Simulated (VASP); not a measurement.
# NaP2 (P4_2/nmc) in VASP: relaxation of cell and atoms with PBE

Aim: the relaxation of cell and atoms of NaP2 with PBE.

Everything below comes from runs of VASP 6.6.1. Logs are shortened: lines on timing, memory, paths and dates and some standing lists are left out, and cuts for length are marked.

## (1) The cell of the first run

Symmetry: P4_2/nmc, No. 137, tetragonal system. Conventional cell: a = 4.342 Å, b = 4.342 Å, c = 6.251 Å, α = 90.00°, β = 90.00°, γ = 90.00°. Na (site symmetry -4m2) has 8 P at 2.51 to 2.86 Å within 3.3 Å. P (site symmetry 2mm) has 4 Na at 2.51 to 2.86 Å and 6 P at 3.13 Å within 3.3 Å.

## (2) Relaxation of cell and atoms, PBE

Contents of INCAR:

```
SYSTEM = NaP2
ALGO = Normal
EDIFF = 1E-6
EDIFFG = -0.04
ENCUT = 600
GGA = PE
IBRION = 2
ISIF = 3
ISMEAR = 0
LASPH = .True.
LCHARG = .False.
LREAL = .False.
LWAVE = .False.
NELM = 60
NSW = 90
PREC = Accurate
SIGMA = 0.1
```

Contents of KPOINTS:

```
k-points
0
Gamma
  4 4 4
  0 0 0
```

Contents of POSCAR:

```
NaP2
1.0
    4.3423640792      0.0000000000      0.0000000000
    0.0000000000      4.3423640792      0.0000000000
    0.0000000000      0.0000000000      6.2513330659
Na P
2 4
Direct
    0.0000000000      0.0000000000      0.0000000000
    0.5000000000      0.5000000000      0.5000000000
    0.0000000000      0.5000000000      0.2030000000
    0.0000000000      0.5000000000      0.7030000000
    0.5000000000      0.0000000000      0.2970000000
    0.5000000000      0.0000000000      0.7970000000
```

Potentials or basis: VASP PAW PBE potentials, release 64 (Na_pv, P).

The run is started by

```sh
cat potpaw_PBE.64/Na_pv/POTCAR potpaw_PBE.64/P/POTCAR > POTCAR
mpirun -np 1 vasp_std > vasp.out
```

OUTCAR:

```text
SYSTEM = NaP2
   EDIFF = 1E-6
   EDIFFG = -0.04
   ENCUT = 600
   GGA = PE
   IBRION = 2
   ISIF = 3
   ISMEAR = 0
   LASPH = .True.
   LREAL = .False.
   NELM = 60
   NSW = 90
   PREC = Accurate

 ion  position               nearest neighbor table
   1  0.000  0.000  0.000-   3 2.51   6 2.51   3 2.51   6 2.51   5 2.86   4 2.86   5 2.86   4 2.86

   2  0.500  0.500  0.500-   4 2.51   5 2.51   5 2.51   4 2.51   3 2.86   6 2.86   3 2.86   6 2.86

   3  0.000  0.500  0.203-   1 2.51   1 2.51   2 2.86   2 2.86
   4  0.000  0.500  0.703-   2 2.51   2 2.51   1 2.86   1 2.86
   5  0.500  0.000  0.297-   2 2.51   2 2.51   1 2.86   1 2.86
   6  0.500  0.000  0.797-   1 2.51   1 2.51   2 2.86   2 2.86

  LATTYP: Found a simple tetragonal cell.
 ALAT       =     4.3423640792
 C/A-ratio  =     1.4396151386

  Lattice vectors:

 A1 = (   4.3423640792,   0.0000000000,   0.0000000000)
 A2 = (   0.0000000000,   4.3423640792,   0.0000000000)
 A3 = (   0.0000000000,   0.0000000000,   6.2513330659)

Analysis of symmetry for initial positions (statically):
=====================================================================
 Subroutine PRICEL returns:
 Original cell was already a primitive cell.

 Routine SETGRP: Setting up the symmetry group for a
 simple tetragonal supercell.

 Subroutine GETGRP returns: Found 16 space group operations
 (whereof  8 operations were pure point group operations)
 out of a pool of 16 trial point group operations.

The static configuration has the point symmetry D_2d.
 The point group associated with its full space group is D_4h.

Analysis of symmetry for dynamics (positions and initial velocities):
=====================================================================
 Subroutine PRICEL returns:
 Original cell was already a primitive cell.

 Routine SETGRP: Setting up the symmetry group for a
 simple tetragonal supercell.

 Subroutine GETGRP returns: Found 16 space group operations
 (whereof  8 operations were pure point group operations)
 out of a pool of 16 trial point group operations.

The dynamic configuration has the point symmetry D_2d.
 The point group associated with its full space group is D_4h.

 Subroutine INISYM returns: Found 16 space group operations
 (whereof  8 operations are pure point group operations),
 and found     1 'primitive' translations

----------------------------------------------------------------------------------------

                                     Primitive cell

  volume of cell :     117.8759

  direct lattice vectors                    reciprocal lattice vectors
     4.342364079  0.000000000  0.000000000     0.230289304  0.000000000  0.000000000
     0.000000000  4.342364079  0.000000000     0.000000000  0.230289304  0.000000000
     0.000000000  0.000000000  6.251333066     0.000000000  0.000000000  0.159965881

  length of vectors
     4.342364079  4.342364079  6.251333066     0.230289304  0.230289304  0.159965881

  position of ions in fractional coordinates (direct lattice)
     0.000000000  0.000000000  0.000000000
     0.500000000  0.500000000  0.500000000
     0.000000000  0.500000000  0.203000000
     0.000000000  0.500000000  0.703000000
     0.500000000  0.000000000  0.297000000
     0.500000000  0.000000000  0.797000000

  ion indices of the primitive-cell ions
   primitive index   ion index
                 1           1
                 2           2
                 3           3
                 4           4
                 5           5
                 6           6

----------------------------------------------------------------------------------------

 KPOINTS: k-points

Automatic generation of k-mesh.
 Grid dimensions read from file:
 generate k-points for:    4    4    4

 Generating k-lattice:

  Cartesian coordinates                     Fractional coordinates (reciprocal lattice)
     0.057572326  0.000000000  0.000000000     0.250000000  0.000000000  0.000000000
     0.000000000  0.057572326  0.000000000     0.000000000  0.250000000  0.000000000
     0.000000000  0.000000000  0.039991470     0.000000000  0.000000000  0.250000000

  Length of vectors
     0.057572326  0.057572326  0.039991470

  Shift w.r.t. Gamma in fractional coordinates (k-lattice)
     0.000000000  0.000000000  0.000000000

 Subroutine IBZKPT returns following result:
 ===========================================

 Found     18 irreducible k-points:

 Following reciprocal coordinates:
            Coordinates               Weight
  0.000000  0.000000  0.000000      1.000000
  0.250000  0.000000  0.000000      4.000000
  0.500000  0.000000  0.000000      2.000000
  0.250000  0.250000  0.000000      4.000000
  0.500000  0.250000  0.000000      4.000000
  0.500000  0.500000  0.000000      1.000000
[... 10 lines left out ...]
  0.500000  0.250000  0.500000      4.000000
  0.500000  0.500000  0.500000      1.000000
   k-points           NKPTS =     18   k-points in BZ     NKDIM =     18   number of bands    NBANDS=     21
   number of dos      NEDOS =    301   number of ions     NIONS =      6
   total plane-waves  NPLWV =  64800
   dimension x,y,z NGX =    36 NGY =   36 NGZ =   50
   dimension x,y,z NGXF=    72 NGYF=   72 NGZF=  100
   ions per type =               2   4
   NGX,Y,Z   is equivalent  to a cutoff of  13.78, 13.78, 13.30 a.u.
   NGXF,Y,Z  is equivalent  to a cutoff of  27.56, 27.56, 26.59 a.u.
 SYSTEM =  NaP2
   PREC   = accura    normal or accurate (medium, high low for compatibility)
   ISTART =      0    job   : 0-new  1-cont  2-samecut
   ICHARG =      2    charge: 1-file 2-atom 10-const
   ISPIN  =      1    spin polarized calculation?
   LNONCOLLINEAR =      F non collinear calculations
   LSORBIT =      F    spin-orbit coupling
   LASPH  =      T    aspherical Exc in radial PAW
   ENCUT  =  600.0 eV  44.10 Ry    6.64 a.u.   8.67  8.67 12.49*2*pi/ulx,y,z
   NELM   =     60;   NELMIN=  2; NELMDL= -5     # of ELM steps
   EDIFF  = 0.1E-05   stopping-criterion for ELM
   LREAL  =      F    real-space projection
   EDIFFG = -.4E-01   stopping-criterion for IOM
   NSW    =     90    number of steps for IOM
   IBRION =      2    ionic relax: 0-MD 1-quasi-New 2-CG
   NFREE  =      1    steps in history (QN), initial steepest desc. (CG)
   ISIF   =      3    stress and relaxation
   ISYM   =      2    0-nonsym 1-usesym 2-fastsym
   POTIM  = 0.5000    time-step for ionic-motion
   TEBEG  =    0.0;   TEEND  =   0.0 temperature during run
   PSTRESS=    0.0 pullay stress
   NELECT =      34.0000    total number of electrons
   NUPDOWN=      -1.0000    fix difference up-down
   EMIN   =  10.00;   EMAX   =-10.00  energy-range for DOS
   EFERMI =   0.00;   METHOD = LEGACY
   ISMEAR =     0;   SIGMA  =   0.10  broadening in eV -4-tet -1-fermi 0-gaus
   EFERMI_NEDOS =   21; number of points for ismear=-14 and -15
   IALGO  =     38    algorithm
   IMIX   =      4    mixing-type and parameters
     AMIX     =   0.40;   BMIX     =  1.00
     AMIX_MAG =   1.60;   BMIX_MAG =  1.00
  volume/ion in A,a.u.               =      19.65       132.58
  Fermi-wavevector in a.u.,A,eV,Ry     =   1.081665  2.044050 15.918804  1.169999
  Thomas-Fermi vector in A             =   2.217687
   LORBIT       =      0    0 simple, 1 ext, 2 COOP (PROOUT), +10 PAW based schemes
   GGA     = PE    functional components
   LHFCALC =     F    Hartree Fock is set to
   AEXX    =    0.0000 exact exchange contribution
   IVDW    =     0    specifies the selected vdW correction
   LEPSILON=     F    determine dielectric tensor
   LRPA    =     F    only Hartree local field effects (RPA)
 conjugate gradient relaxation of ions
 non-spin polarized calculation
 Gauss-broadening in eV      SIGMA  =   0.10
  energy-cutoff  :      600.00
  volume of cell :      117.88
 maximum number of plane-waves:      3960
 NGX is ok and might be reduce to    36
   NGX = 17   NGY = 17   NGZ = 25

--------------------------------------- Ionic step        1  -------------------------------------------

 number of electron      34.0000014 magnetization

 Free energy of the ion-electron system (eV)
  ---------------------------------------------------
  ext. energy  EPLUGINS =         0.00000000
  ---------------------------------------------------
  free energy    TOTEN  =       -19.23430852 eV

  energy without entropy =      -19.22644457  energy(sigma->0) =      -19.23037654

------------------------ aborting loop because EDIFF is reached ----------------------------------------

  FORCE on cell =-STRESS in cart. coord.  units (eV):
  Direction    XX          YY          ZZ          XY          YZ          ZX
  --------------------------------------------------------------------------------------
  -------------------------------------------------------------------------------------
  Total        1.9462276      1.9462276     -0.3473525      0.0000000      0.0000000      0.0000000
  in kB       26.4532535     26.4532535     -4.7212379      0.0000000      0.0000000      0.0000000
  external PRESSURE =      16.0617564 kB  Pullay stress =       0.0000000 kB
[... 105 lines left out ...]
  energy  without entropy=      -20.0758980571  energy(sigma->0) =      -20.08190455

--------------------------------------- Ionic step        4  -------------------------------------------

 number of electron      33.9999967 magnetization

 E-fermi :   3.0950     XC(G=0):  -9.0844

 val. band max:        2.9624177566   @ k =   0.5000   0.0000   0.0000
 cond. band min:       3.1158286888   @ k =   0.2500   0.2500   0.5000
 fundamental gap:      0.1534109322
 Fermi energy:         3.0950430222

 k-point     1 :       0.0000    0.0000    0.0000
  band No.  band energies     occupation
      1     -19.7208      2.00000
      2     -19.7198      2.00000
      3     -19.7198      2.00000
      4     -19.7147      2.00000
      5     -19.7147      2.00000
      6     -19.7056      2.00000
[... 618 lines left out ...]
  energy  without entropy=      -20.2393867415  energy(sigma->0) =      -20.24500222

--------------------------------------- Ionic step        9  -------------------------------------------

 number of electron      34.0000030 magnetization

 Free energy of the ion-electron system (eV)
  ---------------------------------------------------
  ext. energy  EPLUGINS =         0.00000000
  ---------------------------------------------------
  free energy    TOTEN  =       -20.25447222 eV

  energy without entropy =      -20.24257183  energy(sigma->0) =      -20.24852203

 E-fermi :   3.9712     XC(G=0):  -9.4561

 val. band max:        3.7370123014   @ k =   0.5000   0.0000   0.2500
 cond. band min:       4.0101345417   @ k =   0.2500   0.2500   0.5000
 fundamental gap:      0.2731222404
 Fermi energy:         3.9712090086

 k-point     1 :       0.0000    0.0000    0.0000
  band No.  band energies     occupation
      1     -19.0087      2.00000
      2     -18.9988      2.00000
      3     -18.9988      2.00000
      4     -18.9914      2.00000
      5     -18.9914      2.00000
      6     -18.9849      2.00000
[... 454 lines left out ...]
  FREE ENERGIE OF THE ION-ELECTRON SYSTEM (eV)
  ---------------------------------------------------
  free  energy   TOTEN  =       -20.2544722207 eV

  energy  without entropy=      -20.2425718346  energy(sigma->0) =      -20.24852203

 reached required accuracy - stopping structural energy minimisation
```

Run time: 2.6 min. Hardware: 1 thread of Intel Xeon 6975P-C (Granite Rapids), shared host; peak memory 0.26 GiB.

Results:

| Quantity | Value |
| --- | --- |
| Free energy | -20.2545 eV |
| Relaxed volume | 19.48 Å³/atom |
| Relaxed cell | a = 4.375 Å, b = 4.375 Å, c = 6.108 Å, α = 90.00°, β = 90.00°, γ = 90.00° |
| Space group after relaxing (to 0.1 Å) | I4/mmm (No. 139) |
| Energy gained by relaxing | 170.0 meV/atom |
| Ionic steps | 9 |
| Pressure after relaxing | 0.2 GPa |

Step by step:
```csv
step,energy change (eV),largest force (eV/Å),pressure (GPa),volume (Å³)
1,0.0000,1.7153,1.61,117.88
2,-0.4982,1.1658,-0.63,121.25
3,-0.8536,0.4288,-2.97,126.60
4,-0.8698,0.2565,-3.37,127.90
5,-1.0133,0.0030,-0.26,118.10
6,-1.0135,0.0163,-0.12,117.68
7,-1.0134,0.0229,-0.02,117.49
8,-1.0163,0.0166,0.03,117.34
9,-1.0202,0.0018,0.18,116.89
```

Final structure:
```cif
data_structure
_symmetry_space_group_name_H-M 'P 1'
_symmetry_Int_Tables_number 1
_cell_length_a 4.3747
_cell_length_b 4.3747
_cell_length_c 6.1079
_cell_angle_alpha 90.000
_cell_angle_beta 90.000
_cell_angle_gamma 90.000
_cell_volume 116.89
loop_
_atom_site_label
_atom_site_type_symbol
_atom_site_fract_x
_atom_site_fract_y
_atom_site_fract_z
_atom_site_occupancy
Na1 Na 0.00000 0.00000 0.00000 1
Na2 Na 0.50000 0.50000 0.50000 1
P1 P 0.00000 0.50000 0.24995 1
P2 P 0.00000 0.50000 0.74995 1
P3 P 0.50000 0.00000 0.25005 1
P4 P 0.50000 0.00000 0.75005 1
```

Caveat: the k points lie up to 0.36 Å⁻¹ apart in the final cell; the highest band isn't always empty, so the run may have too few bands.

A closer look at the VASP input:

There is a warning in the output of the VASP run above:

```
Your highest band is occupied at some k-points! Unless you are
performing a calculation for an insulator or semiconductor, without
unoccupied bands, you have included TOO FEW BANDS!! Please increase
the parameter NBANDS in file INCAR to ensure that the highest band
is unoccupied at all k-points. It is always recommended to include
a few unoccupied bands to accelerate the convergence of
molecular-dynamics runs (even for insulators or semiconductors),
since the presence of unoccupied bands improves wavefunction
prediction and helps to suppress 'band-crossings'.
```

With 21 bands the highest one wasn't always empty. A run without an empty band can't tell whether further states should be occupied, and if they should, its results are off.

The run was repeated with this line in the INCAR, and nothing else changed:

```
NBANDS = 30
```

The warning no longer appears.

|  | first run | second run |
| --- | --- | --- |
| energy per atom, σ → 0 (eV) | -3.3748 | -3.3817 |
| relaxed volume per atom (Å³) | 19.48 | 19.49 |
| relaxed length of the first cell vector (Å) | 4.375 | 4.381 |
| relaxed length of the third cell vector (Å) | 6.108 | 6.092 |

With the change the energy per atom falls by 0.0069 eV. As far as this setting goes, the second run's values are the better ones. The other settings and the input cell are as before, and weren't tested.

Both runs used VASP 6.6.1, the later one in a build with local bug fixes that don't change this comparison. The second took 156 s on one core of an Intel Xeon 6975P-C, on a shared host.
